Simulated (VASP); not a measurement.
# GW on CsSnI3

Aim: the quasiparticle gap of CsSnI3, and what it costs to get it. The cell has space group Pm-3m, a computed entry that need not be the common form of this compound. The start is a computed cell from the Materials Project.

Method: PBE; plane waves and PAW (Cs_sv, I, Sn_d), in the first sound run; inputs show where later runs differ, in VASP 6.6.1.

Report form: the programs' logs are mostly left out.

**1. Starting point**

Symmetry: Pm-3m, No. 221, cubic system. The conventional cell has a = 6.286 Å, b = 6.286 Å, c = 6.286 Å, α = 90.00°, β = 90.00°, γ = 90.00°. Nearest to Cs lie 12 I at 4.45 Å. Nearest to I lie 2 Sn at 3.14 Å and 4 Cs at 4.45 Å. Nearest to Sn lie 6 I at 3.14 Å. Farther neighbours and most contacts between anions are not listed.

As a file:

```
Cs I Sn
1.0
     6.28623    0.00000    0.00000
     0.00000    6.28623    0.00000
     0.00000    0.00000    6.28623
Cs I Sn
1 3 1
Direct
  0.50000 0.50000 0.50000
  0.50000 0.00000 0.00000
  0.00000 0.00000 0.50000
  0.00000 0.50000 0.00000
  0.00000 0.00000 0.00000
```

**2. Relaxation**

The atoms are relaxed first inside the given cell, which is kept (ISIF = 2), since band edges depend on the positions.

File INCAR:

```
SYSTEM = CsSnI3
PREC = Accurate
ENCUT = 400
EDIFF = 1E-06
NELM = 100
ISMEAR = 0
SIGMA = 0.05
LREAL = .FALSE.
ALGO = Normal
GGA = PE
NBANDS = 28
LWAVE = .FALSE.
LCHARG = .FALSE.
KPAR = 8
IBRION = 2
NSW = 60
ISIF = 2
EDIFFG = -0.01
```

File POSCAR:

```
CsSnI3
1.0
    6.2862280000      0.0000000000      0.0000000000
    0.0000000000      6.2862280000      0.0000000000
    0.0000000000      0.0000000000      6.2862280000
Cs I Sn
1 3 1
Direct
    0.5000000000      0.5000000000      0.5000000000
    0.5000000000      0.0000000000      0.0000000000
    0.0000000000      0.0000000000      0.5000000000
    0.0000000000      0.5000000000      0.0000000000
    0.0000000000      0.0000000000      0.0000000000
```

File KPOINTS:

```
Automatic mesh
0
Gamma
4 4 4
0 0 0
```

PAW data sets: Cs_sv, I and Sn_d (PBE family, release 64).

On the command line:

```
mpirun -np 8 vasp_std
```

Elapsed: 14 s, on 8 MPI ranks of AMD EPYC 7R43, shared host; peak memory 2.2 GiB; 1.8 min of CPU time.

The run keeps the 48 symmetry operations of its start, so it cannot find a distortion of lower symmetry.

The forces vanish from the start, and no atom moves.

Numbers from this step:

| Item | Value |
| --- | --- |
| free energy (TOTEN) | -13.97 eV |
| Fermi energy | 2.656 eV |
| pressure | 0.1219 GPa |

The forces stay under 1e-4 eV/Å.

**3. Ground state**

This step: PBE; plane waves and PAW (Cs_sv_GW, I_GW, Sn_d_GW) (VASP 6.6.1).

The orbitals come from a self-consistent PBE run with a tight EDIFF and a narrow smearing. KPOINTS_OPT adds the bands along a path, which shows whether the mesh holds the band edges.

File INCAR:

```
SYSTEM = CsSnI3
PREC = Accurate
ENCUT = 300
EDIFF = 1E-08
NELM = 100
ISMEAR = 0
SIGMA = 0.01
LREAL = .FALSE.
ALGO = Normal
GGA = PE
NBANDS = 28
LORBIT = 11
LWAVE = .TRUE.
LCHARG = .FALSE.
KPAR = 8
```

POSCAR is that of step 2.

KPOINTS is that of step 2.

File KPOINTS_OPT:

```
Line mode
12
Line-mode
Reciprocal
  0.00000000   0.00000000   0.00000000 GAMMA
  0.00000000   0.50000000   0.00000000 X

  0.00000000   0.50000000   0.00000000 X
  0.50000000   0.50000000   0.00000000 M

  0.50000000   0.50000000   0.00000000 M
  0.00000000   0.00000000   0.00000000 GAMMA

  0.00000000   0.00000000   0.00000000 GAMMA
  0.50000000   0.50000000   0.50000000 R

  0.50000000   0.50000000   0.50000000 R
  0.00000000   0.50000000   0.00000000 X

  0.50000000   0.50000000   0.00000000 M
  0.50000000   0.50000000   0.50000000 R
```

PAW data sets: Cs_sv_GW, I_GW and Sn_d_GW (PBE family, release 64).

On the command line:

```
mpirun -np 8 vasp_std
```

Elapsed: 46 s, on 8 MPI ranks; peak memory 2.1 GiB.

This step gave:

- free energy (TOTEN): -15.64 eV
- Fermi energy: 2.520 eV
- pressure: -0.01730 GPa
- least gap on mesh and path: 0.4704 eV
- least direct gap on mesh and path: 0.4704 eV

The highest empty bands on the path are converged less tightly, to about 0.1 eV. Electronic bands along the path, in eV, zero at the valence-band top; v1 is the highest filled band, c1 the lowest empty one:

```csv
point,v4,v3,v2,v1,c1,c2,c3,c4
Γ,-2.09,-1.95,-1.95,-1.95,2.36,3.36,3.36,3.70
0.45 of the way,-2.15,-2.01,-2.01,-1.97,2.83,3.12,3.63,3.75
X,-2.23,-2.06,-2.06,-1.44,1.21,3.84,4.08,4.30
0.45 of the way,-2.19,-2.11,-1.84,-1.32,1.09,2.88,4.07,4.08
M,-2.37,-2.30,-1.55,-0.71,0.90,0.90,3.98,4.37
0.55 of the way,-2.11,-2.08,-1.95,-1.85,2.92,3.03,3.25,3.88
Γ,-2.09,-1.95,-1.95,-1.95,2.36,3.36,3.36,3.70
0.45 of the way,-2.10,-1.87,-1.86,-1.86,2.79,2.79,2.96,3.48
R,-1.53,-1.53,-1.53,0.00,0.47,0.47,0.47,3.20
0.55 of the way,-1.99,-1.88,-1.77,-1.25,0.95,2.66,2.83,3.84
X,-2.23,-2.06,-2.06,-1.44,1.21,3.84,4.08,4.34
jump to M,-2.37,-2.30,-1.55,-0.71,0.90,0.90,3.98,4.37
0.45 of the way,-1.90,-1.90,-1.54,-0.63,0.73,0.73,2.62,3.72
R,-1.53,-1.53,-1.53,0.00,0.47,0.47,0.47,3.20
```

Of the projections kept (Cs, I, Sn), the largest for each band there; the rest of the weight can lie on other orbitals:

```csv
point,v4,v3,v2,v1,c1,c2,c3,c4
Γ,I 1.00,I 0.97,I 0.97,I 0.97,Cs 0.66,Cs 0.74,Cs 0.74,Cs 0.57
X,I 0.99,I 0.98,I 0.98,I 0.74,Sn 0.77,Cs 0.54,I 0.60,Sn 0.51
M,I 0.99,I 0.95,I 1.00,I 0.63,Sn 0.76,Sn 0.76,I 0.54,Cs 0.81
Γ,I 1.00,I 0.97,I 0.97,I 0.97,Cs 0.66,Cs 0.74,Cs 0.74,Cs 0.57
R,I 1.00,I 1.00,I 1.00,I 0.56,Sn 0.80,Sn 0.80,Sn 0.80,Cs 0.83
X,I 0.99,I 0.98,I 0.98,I 0.74,Sn 0.77,Cs 0.54,I 0.60,Sn 0.48
```

The cell has a gap of 0.470 eV on mesh and path. Spin-orbit coupling is left out, which can shift or reorder these edges.

**4. Empty bands**

The next step needs empty bands that the ground-state run didn't converge, so the Hamiltonian is diagonalised exactly for NBANDS bands, in a single step. LOPTICS writes the k-derivatives of the orbitals (WAVEDER), which give the long-wavelength limit of the screening.

File INCAR:

```
SYSTEM = CsSnI3
PREC = Accurate
ENCUT = 300
ISMEAR = 0
SIGMA = 0.01
LREAL = .FALSE.
GGA = PE
NBANDS = 568
ALGO = Exact
NELM = 1
LWAVE = .TRUE.
LCHARG = .FALSE.
LOPTICS = .TRUE.
NEDOS = 1000
CSHIFT = 0.1
```

POSCAR is that of step 3.

KPOINTS is that of step 3.

On the command line:

```
mpirun -np 8 vasp_std
```

Elapsed: 87 s, on 8 MPI ranks; peak memory 3.6 GiB; 11 min of CPU time.

The gap is read at the computed k points alone, so it is an upper bound if they miss the band edges.

This step gave:

- gap on the k-mesh: 0.4704 eV
- least direct gap on the k-mesh: 0.4704 eV

WAVECAR now holds 568 bands for 44 electrons. Its independent-particle dielectric tensor has xx, yy, zz = 29.1, 29.1, 29.1 on this mesh, which isn't tested for convergence in mesh or bands and lacks local fields.

**5. evGW0**

This step: evGW0 on PBE; plane waves and PAW (Cs_sv_GW, I_GW, Sn_d_GW) (VASP 6.6.1).

The lowest NBANDSGW levels in G are updated for four passes while W stays fixed, so the result depends less on the starting levels.

File INCAR:

```
SYSTEM = CsSnI3
PREC = Accurate
ENCUT = 300
ISMEAR = 0
SIGMA = 0.01
LREAL = .FALSE.
GGA = PE
NBANDS = 568
ALGO = EVGW0
NELMGW = 4
ENCUTGW = 100
NOMEGA = 48
PRECFOCK = Fast
NBANDSGW = 32
LWAVE = .FALSE.
LCHARG = .FALSE.
```

POSCAR is that of step 4.

KPOINTS is that of step 4.

On the command line:

```
mpirun -np 8 vasp_std
```

Elapsed: 71 min, on 8 MPI ranks; peak memory 6.7 GiB.

This step gave:

```yaml
quasiparticle_gap_on_the_mesh: 1.133 eV
smallest_direct_quasiparticle_gap_on_the_mesh: 1.133 eV
gap_of_the_starting_orbitals_on_the_mesh: 0.4704 eV
```

QP gap by iteration, by row:

```csv
iteration,gap (eV),direct gap (eV)
1,1.028,1.028
2,1.116,1.116
3,1.131,1.131
4,1.133,1.133
```

GW takes the gap from 0.470 to 1.133 eV. Spin-orbit coupling is left out. The value holds for 568 bands, ENCUTGW = 100 eV and this mesh, and isn't shown to be converged in them. VASP warns that the automatic setting of its frequency mesh failed and advises more k points, so the value is in doubt.

**6. evGW**

This step: evGW on PBE; plane waves and PAW (Cs_sv_GW, I_GW, Sn_d_GW) (VASP 6.6.1).

The levels are updated in both G and W; wider gaps weaken the screening and open the gap further.

Changes to INCAR since step 5:

```diff
@@ -8,3 +8,3 @@
 NBANDS = 568
-ALGO = EVGW0
+ALGO = EVGW
 NELMGW = 4
```

POSCAR is that of step 5.

KPOINTS is that of step 5.

On the command line:

```
mpirun -np 8 vasp_std
```

It took 85 min on 8 MPI ranks; peak memory 6.7 GiB.

Numbers from this step:

```yaml
quasiparticle_gap_on_the_mesh: 1.242 eV
smallest_direct_quasiparticle_gap_on_the_mesh: 1.242 eV
```

QP gap by iteration, by row:

```csv
iteration,gap (eV),direct gap (eV)
1,1.028,1.028
2,1.178,1.178
3,1.227,1.227
4,1.242,1.242
```

GW takes the gap from 0.470 to 1.242 eV. That is +109 meV against evGW0 on PBE. The last pass still moved it by +15 meV. Spin-orbit coupling is left out. The value holds for 568 bands, ENCUTGW = 100 eV and this mesh, and isn't shown to be converged in them. VASP warns that the automatic setting of its frequency mesh failed and advises more k points, so the value is in doubt.

**7. Orbitals for another starting point**

This step: PBE; plane waves and PAW (Cs_sv_GW, I_GW, Sn_d_GW) (VASP 6.6.1).

A hybrid converges faster from good orbitals, so a cheap PBE run writes WAVECAR first.

File INCAR:

```
SYSTEM = CsSnI3
PREC = Accurate
ENCUT = 300
EDIFF = 1E-05
NELM = 100
ISMEAR = 0
SIGMA = 0.01
LREAL = .FALSE.
ALGO = Normal
GGA = PE
NBANDS = 28
LORBIT = 11
LWAVE = .TRUE.
LCHARG = .FALSE.
KPAR = 8
```

POSCAR is that of step 6.

KPOINTS is that of step 6.

On the command line:

```
mpirun -np 8 vasp_std
```

It took 11 s on 8 MPI ranks; peak memory 1.7 GiB; 68 s of CPU time.

This step gave:

```yaml
fermi_energy: 2.457 eV
pressure: -0.04176 GPa
gap_on_the_k_mesh: 0.4707 eV
least_direct_gap_on_the_k_mesh: 0.4707 eV
```

The run ends at a pressure of -0.04 GPa.

**8. Another starting point**

This step: HSE06; plane waves and PAW (Cs_sv_GW, I_GW, Sn_d_GW) (VASP 6.6.1).

To see how much the result owes to its start, the ground state is made again with HSE06. A small SIGMA keeps every occupation at zero or full.

File INCAR:

```
SYSTEM = CsSnI3
PREC = Accurate
ENCUT = 300
EDIFF = 1E-08
NELM = 100
ISMEAR = 0
SIGMA = 0.01
LREAL = .FALSE.
ALGO = Normal
LHFCALC = .TRUE.
AEXX = 0.25
GGA = PE
HFSCREEN = 0.2
LASPH = .TRUE.
NBANDS = 28
PRECFOCK = Fast
LORBIT = 11
LWAVE = .TRUE.
LCHARG = .FALSE.
KPAR = 8
```

POSCAR is that of step 7.

KPOINTS is that of step 7.

The WAVECAR or CHGCAR of an earlier step is read.

On the command line:

```
mpirun -np 8 vasp_std
```

Elapsed: 2.9 min, on 8 MPI ranks.

The run was stopped at its time limit, by a STOPCAR file.

More ranks or a longer limit would be the way on.

**9. Summary**

This step: GW series: evGW0 on PBE, evGW on PBE; plane waves and PAW (VASP 6.6.1).

Derived from the runs above.

Cost is wall time times ranks on a shared host, with the step that makes the empty bands. GW runs:

```csv
level,bands,ENCUTGW (eV),NOMEGA,k mesh,starting gap (eV),quasiparticle gap (eV),direct gap (eV),cost (core minutes)
evGW0 on PBE,568,100,48,4x4x4,0.4704,1.133,1.133,581.5
evGW on PBE,568,100,48,4x4x4,0.4704,1.242,1.242,689.6
```

**10. Summary of results**

| Quantity | Value |
| --- | --- |
| evGW0 on PBE, 568 bands, ENCUTGW 100 eV, NOMEGA 48, mesh 4×4×4 | 0.470 → 1.133 eV |
| evGW on PBE, 568 bands, ENCUTGW 100 eV, NOMEGA 48, mesh 4×4×4 | 0.470 → 1.242 eV |

In words: evGW0 gives a quasiparticle gap of 1.133 eV on the mesh, 0.66 eV over the PBE gap on the same mesh. On mesh and path the starting valence top lies at (0.5, 0.5, 0.5) and the conduction bottom at (0.5, 0.5, 0.5), so the starting gap is direct. Both points lie on the GW mesh. Over the final values of the levels run here the gap spans 1.13 to 1.24 eV. In evGW0 the first pass, which is the one-shot result, gives 1.028 eV and pass 4 gives 1.133 eV; the last pass changed the gap by +3 meV, so the loop is converged. In evGW the first pass, which is the one-shot result, gives 1.028 eV and pass 4 gives 1.242 eV; the last pass changed the gap by +15 meV, so more passes would move it further. Bands, response cutoff and mesh weren't tested for convergence. The another starting point run ended without a result (timeout). The orbitals give an independent-particle dielectric component as large as 29 on this mesh, so the screening is unlikely to be converged. In Sn_d_GW the d shell is in the valence without all the semicore s and p states of the same shell; those stay frozen in the core, and how far that moves the GW gap wasn't tested here. Spin-orbit coupling is left out; with Cs, I and Sn in the cell it can split or shift band edges, by an amount that depends on which atoms form them and isn't tested here. VASP warned that the automatic setting of its frequency mesh failed, and advised more k points, in all GW runs. Those values are in doubt. Not tabulated here, as repeats of values shown or as unfit to read for their mesh, reference level or band range: gaps (relaxation); eps2 curves (empty bands); eps1 curves and static values (empty bands).

**Going back to the frequency grid**

The log of the run of step 5 flags a fault:

```text
 -----------------------------------------------------------------------------
|                                                                             |
|           W    W    AA    RRRRR   N    N  II  N    N   GGGG   !!!           |
|           W    W   A  A   R    R  NN   N  II  NN   N  G    G  !!!           |
|           W    W  A    A  R    R  N N  N  II  N N  N  G       !!!           |
|           W WW W  AAAAAA  RRRRR   N  N N  II  N  N N  G  GGG   !            |
|           WW  WW  A    A  R   R   N   NN  II  N   NN  G    G                |
|           W    W  A    A  R    R  N    N  II  N    N   GGGG   !!!           |
|                                                                             |
|     Automatic setting of frequency mesh for GW failed. Frequency mesh       |
|     properly not suitable for determining QP energies. Consider             |
|     increasing number of kpoints.                                           |
|                                                                             |
 -----------------------------------------------------------------------------
```

The input set NOMEGA = 48 and nothing else about the grid, which reaches 174 eV with a spacing of 0.53 eV near 10 eV. Its first step, 0.34 eV, is too large beside a starting gap of 0.47 eV. The warning suggests more k points, but the grid itself can be refined on the same mesh. A coarse grid also brings a wide broadening, because the default CSHIFT goes as OMEGAMAX/NOMEGA, and that shifts the quasiparticle levels.

The cure is more frequencies, with the end of the grid's dense part (OMEGAMAX) set by hand. CSHIFT is fixed as well, or the broadening would change with every grid. After a fresh ground state and empty bands, the GW step runs with these changes:

```diff
-NOMEGA = 48
+NOMEGA = 384
+MAXMEM = 1400
+OMEGAMAX = 30
+CSHIFT = 0.2
```

MAXMEM only caps each rank's memory. The series that tests it:

| run | NOMEGA | OMEGAMAX (eV) | CSHIFT (eV) | spacing near 10 eV (eV) | grid warning | gap (eV) | wall time |
| --- | --- | --- | --- | --- | --- | --- | --- |
| first run | 48 | default | default | 0.53 | yes | 1.133 | 71 min |
| the same again | 48 | default | default | 0.53 | yes | 1.133 | 66 min |
| test | 192 | 30 | 0.4 | 0.17 | no | 1.107 | 82 min |
| test | 192 | 30 | 0.2 | 0.17 | no | 1.060 | 1.5 h |
| rerun | 384 | 30 | 0.2 | 0.15 | no | 1.059 | 1.6 h |
| test | 384 | 30 | 0.1 | 0.15 | no | 1.039 | 89 min |

Doubling the grid from 192 to 384 points moves the gap by 1 meV, and the warning is gone. By the logs the larger grid is hardly any finer near 10 eV, so it doesn't test the spacing there. Halving the broadening from 0.4 to 0.2 eV moves it by 47 meV, and halving it again by 20 meV. Apart from that spacing, the frequency integration is now good to about 0.05 eV. The first run was on 8 MPI ranks of AMD EPYC 7R43 (Zen 3), shared host. The new runs used another build of VASP 6.6.1, on 8 MPI ranks of AMD EPYC (Zen 4) in a virtual machine, shared host.

Both GW runs, repeated in this way:

| run | first gap (eV) | rerun (eV) | change (eV) | NOMEGA | last doubling (eV) | wall time, on various hosts |
| --- | --- | --- | --- | --- | --- | --- |
| evGW0 on PBE (step 5) | 1.133 | 1.059 | -0.075 | 48 → 384 | -0.001 | 71 min (8 ranks) → 1.6 h (8 ranks) |
| evGW on PBE (step 6) | 1.242 | 1.186 | -0.056 | 48 → 384 | 0.000 | 85 min (8 ranks) → 76 min (8 ranks) |

The coarse grids put every gap too high, by 0.06 to 0.07 eV. The reruns' values replace them. Differences between these gaps change by up to 0.018 eV. Anything else that rests on VASP's first quasiparticle levels still carries the first grid's error. Convergence in the bands, the response cutoff and the k mesh is a separate matter, which this test doesn't settle.

[Lines on the potential files, build, host, timing and source positions are cut from VASP's logs without a mark.]

[Logs are printed without paths, hosts, clocks, repeated set-up lines and the standing remarks that a program may print on its own settings, such as how far it seeks lower states.]

[Hosts, paths, dates, database ids (printed as entryN), source tags and the programs' standing remarks are cut or masked in the printed files.]

[Pressures printed for these runs are not shown converged in the cutoff: they can be off by several GPa and have the wrong sign.]
